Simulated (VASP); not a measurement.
# GaN (F-43m) in VASP: notebook, part 2 of 2

VASP 6.6.1. The steps go on from the part before.

**3. Dielectric tensor, r2SCAN (strain +2.0%)**

File INCAR:

```
SYSTEM = GaN
ALGO = Normal
EDIFF = 1E-8
ENCUT = 520
ISIF = 2
ISMEAR = 0
LASPH = .TRUE.
LCALCEPS = .TRUE.
LCHARG = .FALSE.
LMIXTAU = .TRUE.
LREAL = .FALSE.
LWAVE = .FALSE.
METAGGA = R2SCAN
NELM = 80
PREC = Accurate
SIGMA = 0.01
```

File KPOINTS:

```
k-points
0
G
  8 8 8
  0 0 0
```

File POSCAR:

```
GaN
1.0
    0.0000000000      2.2939315919      2.2939315919
    2.2939315919      0.0000000000      2.2939315919
    2.2939315919      2.2939315919      0.0000000000
Ga N
1 1
Direct
    0.0000000000      0.0000000000      0.0000000000
    0.2500000000      0.2500000000      0.2500000000
```

Potentials or basis: VASP PAW PBE potentials, release 64 (Ga_d, N).

Run with:

```
$ cat potpaw_PBE.64/Ga_d/POTCAR potpaw_PBE.64/N/POTCAR > POTCAR
$ mpirun -np 1 vasp_std > vasp.out
```

OUTCAR:

```text
SYSTEM = GaN
   EDIFF = 1E-8
   ENCUT = 520
   ISIF = 2
   ISMEAR = 0
   LASPH = .TRUE.
   LREAL = .FALSE.
   METAGGA = R2SCAN
   NELM = 80
   PREC = Accurate

 ion  position               nearest neighbor table
   1  0.000  0.000  0.000-   2 1.99   2 1.99   2 1.99   2 1.99
   2  0.250  0.250  0.250-   1 1.99   1 1.99   1 1.99   1 1.99

  LATTYP: Found a face centered cubic cell.
 ALAT       =     4.5878631838

  Lattice vectors:

 A1 = (   0.0000000000,   2.2939315919,   2.2939315919)
 A2 = (   2.2939315919,   0.0000000000,   2.2939315919)
 A3 = (   2.2939315919,   2.2939315919,   0.0000000000)

Analysis of symmetry for initial positions (statically):
=====================================================================
 Subroutine PRICEL returns:
 Original cell was already a primitive cell.

 Routine SETGRP: Setting up the symmetry group for a
 face centered cubic supercell.

 Subroutine GETGRP returns: Found 24 space group operations
 (whereof 24 operations were pure point group operations)
 out of a pool of 48 trial point group operations.

The static configuration has the point symmetry T_d .

Analysis of symmetry for dynamics (positions and initial velocities):
=====================================================================
 Subroutine PRICEL returns:
 Original cell was already a primitive cell.

 Routine SETGRP: Setting up the symmetry group for a
 face centered cubic supercell.

 Subroutine GETGRP returns: Found 24 space group operations
 (whereof 24 operations were pure point group operations)
 out of a pool of 48 trial point group operations.

The dynamic configuration has the point symmetry T_d .

 Subroutine INISYM returns: Found 24 space group operations
 (whereof 24 operations are pure point group operations),
 and found     1 'primitive' translations

----------------------------------------------------------------------------------------

                                     Primitive cell

  volume of cell :      24.1419

  direct lattice vectors                    reciprocal lattice vectors
     0.000000000  2.293931592  2.293931592    -0.217966395  0.217966395  0.217966395
     2.293931592  0.000000000  2.293931592     0.217966395 -0.217966395  0.217966395
     2.293931592  2.293931592  0.000000000     0.217966395  0.217966395 -0.217966395

  length of vectors
     3.244109168  3.244109168  3.244109168     0.377528871  0.377528871  0.377528871

  position of ions in fractional coordinates (direct lattice)
     0.000000000  0.000000000  0.000000000
     0.250000000  0.250000000  0.250000000

  ion indices of the primitive-cell ions
   primitive index   ion index
                 1           1
                 2           2

----------------------------------------------------------------------------------------

 KPOINTS: k-points

Automatic generation of k-mesh.
 Grid dimensions read from file:
 generate k-points for:    8    8    8

 Generating k-lattice:

  Cartesian coordinates                     Fractional coordinates (reciprocal lattice)
    -0.027245799  0.027245799  0.027245799     0.125000000  0.000000000  0.000000000
     0.027245799 -0.027245799  0.027245799     0.000000000  0.125000000  0.000000000
[... 82 lines left out ...]
   LORBIT       =      0    0 simple, 1 ext, 2 COOP (PROOUT), +10 PAW based schemes
   METAGGA = R2SCAN    functional components
   LHFCALC =     F    Hartree Fock is set to
   AEXX    =    0.0000 exact exchange contribution
   IVDW    =     0    specifies the selected vdW correction
   LEPSILON=     F    determine dielectric tensor
   LRPA    =     F    only Hartree local field effects (RPA)
   LRPA       =     F
 non-spin polarized calculation
 Gauss-broadening in eV      SIGMA  =   0.01
  energy-cutoff  :      520.00
  volume of cell :       24.14
 maximum number of plane-waves:       660
   NGX = 13   NGY = 13   NGZ = 13

 number of electron      17.9999984 magnetization

 Free energy of the ion-electron system (eV)
  ---------------------------------------------------
  ext. energy  EPLUGINS =         0.00000000
  ---------------------------------------------------
  free energy    TOTEN  =       -21.85874130 eV

  energy without entropy =      -21.85874130  energy(sigma->0) =      -21.85874130

 E-fermi :   4.5074     XC(G=0): -12.3239

 val. band max:        4.4544203712   @ k =   0.0000   0.0000   0.0000
 cond. band min:   10000.0000000000   @ k =   0.0000   0.0000   0.0000
 fundamental gap:   9995.5455796288
 Fermi energy:         4.5073516862

 k-point     1 :       0.0000    0.0000    0.0000
  band No.  band energies     occupation
      1     -11.8321      2.00000
      2      -9.3503      2.00000
      3      -9.3499      2.00000
      4      -9.3495      2.00000
      5      -9.0528      2.00000
      6      -9.0528      2.00000
      7       4.4541      2.00000
      8       4.4543      2.00000
      9       4.4544      2.00000
     10   10000.0000      0.00000
     11   10000.0000      0.00000
     12   10000.0000      0.00000
     13   10000.0000      0.00000
[... 354 lines left out ...]
  band No.  band energies     occupation
      1     -10.9249      2.00000
      2      -9.2474      2.00000
      3      -9.1971      2.00000
      4      -9.0699      2.00000
      5      -9.0252      2.00000
      6      -7.6546      2.00000
      7      -1.7637      2.00000
      8       1.5462      2.00000
      9       2.7619      2.00000
     10   10000.0000      0.00000
     11   10000.0000      0.00000
     12   10000.0000      0.00000
     13   10000.0000      0.00000

 [... further k-points ...]

------------------------ aborting loop because EDIFF is reached ----------------------------------------

            Ionic dipole moment: p[ion]=(     5.73483     5.73483     5.73483 ) |e| Angst

 Total electronic dipole moment: p[elc]=(     0.00098     0.00098     0.00727 ) |e| Angst

 MACROSCOPIC STATIC DIELECTRIC TENSOR (including local field effects)
 ------------------------------------------------------
           5.712681    -0.000000     0.000000
           0.000000     5.712681    -0.000000
          -0.000000    -0.000000     5.712681
 ------------------------------------------------------

 PIEZOELECTRIC TENSOR (including local field effects) (e Angst)
          XX          YY          ZZ          XY          YZ          ZX
  --------------------------------------------------------------------------------
  x     0.00000    -0.00000    -0.00000    -0.00000    -1.53196     0.00000
  y     0.00000    -0.00000     0.00000    -0.00000     0.00000    -1.53196
  z    -0.00000    -0.00000     0.00000    -1.53196    -0.00000     0.00000

 PIEZOELECTRIC TENSOR (including local field effects) (C/m^2)
          XX          YY          ZZ          XY          YZ          ZX
  --------------------------------------------------------------------------------
  x     0.00000    -0.00000    -0.00000    -0.00000    -1.01668     0.00000
  y     0.00000    -0.00000     0.00000    -0.00000     0.00000    -1.01668
  z    -0.00000    -0.00000     0.00000    -1.01668    -0.00000     0.00000

 BORN EFFECTIVE CHARGES (including local field effects) (in |e|, cummulative output)
 ---------------------------------------------------------------------------------
 ion    1
    1     2.69736    -0.00000     0.00000
    2     0.00000     2.69736    -0.00000
    3     0.00000     0.00000     2.69736
 ion    2
    1    -2.69736     0.00000     0.00000
    2     0.00000    -2.69736     0.00000
    3    -0.00000    -0.00000    -2.69736

  FORCE on cell =-STRESS in cart. coord.  units (eV):
  Direction    XX          YY          ZZ          XY          YZ          ZX
  --------------------------------------------------------------------------------------
  -------------------------------------------------------------------------------------
  Total       -1.4067431     -1.4067431     -1.4067431      0.0000000      0.0000000      0.0000000
  in kB      -93.3585265    -93.3585265    -93.3585265      0.0000000      0.0000000      0.0000000
  external PRESSURE =     -93.3585265 kB  Pullay stress =       0.0000000 kB

 VOLUME and BASIS-vectors are now :
 -----------------------------------------------------------------------------
  energy-cutoff  :      520.00
  volume of cell :       24.14
      direct lattice vectors                 reciprocal lattice vectors
     0.000000000  2.293931592  2.293931592    -0.217966395  0.217966395  0.217966395
     2.293931592  0.000000000  2.293931592     0.217966395 -0.217966395  0.217966395
     2.293931592  2.293931592  0.000000000     0.217966395  0.217966395 -0.217966395

 POSITION                                       TOTAL-FORCE (eV/Angst)
 -----------------------------------------------------------------------------------
      0.00000      0.00000      0.00000         0.000000      0.000000     -0.000000
      1.14697      1.14697      1.14697        -0.000000     -0.000000      0.000000
 -----------------------------------------------------------------------------------
    total drift:                                0.000015      0.000015      0.000015

  FREE ENERGIE OF THE ION-ELECTRON SYSTEM (eV)
  ---------------------------------------------------
  free  energy   TOTEN  =       -21.8587412999 eV

  energy  without entropy=      -21.8587412999  energy(sigma->0) =      -21.85874130
```

OSZICAR:

```text
N       E                     dE             d eps       ncg     rms          rms(c)
DAV:   1     0.775192586652E+02    0.77519E+02   -0.10224E+04   807   0.256E+03
DAV:   2    -0.192293872619E+02   -0.96749E+02   -0.91658E+02   849   0.358E+02
DAV:   3    -0.265965968213E+02   -0.73672E+01   -0.73194E+01   874   0.903E+01
[... 12 lines left out ...]
DMP:  12    -0.218587411829E+02   -0.63435E-07   -0.49548E-07  1950   0.573E-07   0.128E-06
DMP:  13    -0.218587412256E+02   -0.42689E-07   -0.34294E-07  1950   0.387E-07   0.906E-07
DMP:  14    -0.218587412556E+02   -0.29914E-07   -0.23161E-07  1950   0.244E-07   0.645E-07
DMP:  15    -0.218587412759E+02   -0.20329E-07   -0.15525E-07  1950   0.160E-07   0.439E-07
DMP:  16    -0.218587412899E+02   -0.14049E-07   -0.10857E-07  1950   0.113E-07   0.306E-07
DMP:  17    -0.218587412999E+02   -0.99290E-08   -0.77732E-08  1950   0.798E-08   0.220E-07
   1 F= -.21858741E+02 E0= -.21858741E+02  d E =-.194168E-16
```

stdout:

```text
POSCAR found type information on POSCAR GaN
 POSCAR found :  2 types and       2 ions
 scaLAPACK will be used
 -----------------------------------------------------------------------------
|                                                                             |
[... 110 lines left out ...]
 p_tot=(  0.574E+01  0.574E+01  0.574E+01 )
dp_tot=(  0.131E-05  0.615E-02  0.164E-05 )  diag[e(oo)]=(    ---    5.61276    ---   )
 p_tot=(  0.574E+01  0.574E+01  0.574E+01 )
dp_tot=(  0.132E-05  0.619E-02  0.170E-05 )  diag[e(oo)]=(    ---    5.64176    ---   )
 p_tot=(  0.574E+01  0.574E+01  0.574E+01 )
dp_tot=(  0.128E-05  0.621E-02  0.169E-05 )  diag[e(oo)]=(    ---    5.65816    ---   )
 p_tot=(  0.574E+01  0.574E+01  0.574E+01 )
dp_tot=(  0.123E-05  0.623E-02  0.166E-05 )  diag[ [...]
```

Wall time 12 min (1 thread of Intel Xeon 6975P-C (Granite Rapids), shared host); peak memory 0.31 GiB.

Results:

```yaml
Band_gap_on_the_k_mesh: 1.76 eV
Electronic_dielectric_tensor_diagonal: 5.71
Born_charges_mean_of_the_diagonal: Ga +2.70; N -2.70 e
```

Electronic dielectric tensor:
```
5.71 0.00 0.00
0.00 5.71 0.00
0.00 0.00 5.71
```

Born effective charge tensors (e):
atom 1, Ga
```
2.70 0.00 0.00
0.00 2.70 0.00
0.00 0.00 2.70
```
atom 2, N
```
-2.70  0.00  0.00
 0.00 -2.70  0.00
 0.00  0.00 -2.70
```

Dipole moments of the cell (e·Å, modulo the quantum; the electronic one includes what the last applied field induces): ionic 5.735, 5.735, 5.735; electronic 0.001, 0.001, 0.007

Caveat: the cell differs from its parent crystal (strain +2.0%); the structure was generated, so it needn't be the stable form of GaN; the PAW data sets were made with another functional, which shifts forces and pressure a little.

Where the log of VASP gives a gap of about 10000 eV, its empty bands hold a placeholder energy. The results here don't use that gap.

A closer look at the VASP input:

The output of one of the VASP runs behind these results (GaN, r2SCAN, 8×8×8 mesh) holds a warning:

```
One or more components of EFIELD_PEAD are too large for comfort. In
all probability, you are too near to the onset of Zener tunneling.
Possible SOLUTIONS:
) Choose a smaller electric field.
) Use a less dense grid of k-points.
```

The finite field is too strong for this gap and k mesh. Near the onset of Zener tunnelling the polarised state is no longer stable, and the response needn't be linear. A weaker field also needs a tight EDIFF, as the signal shrinks with it.

So the calculation was run again with this line in the INCAR, and nothing else changed:

```
EFIELD_PEAD = 0.002 0.002 0.002
```

The warning no longer appears.

|  | first run | second run |
| --- | --- | --- |
| electronic dielectric constant, mean of the diagonal | 5.71 | 5.65 |
| largest Born charge in size, mean of the diagonal (e) | 2.70 | 2.73 |

With the change the largest Born charge rises by 0.03 e and the dielectric constant falls by 0.06 (1.1 %). The weaker field's signal is nearer the noise of the electronic convergence, so the difference is a guide to the uncertainty rather than a correction.

Both runs used VASP 6.6.1, the later one in a build with local bug fixes that don't change this comparison. The second took 11 min on one core of an Intel Xeon 6975P-C, on a shared host.
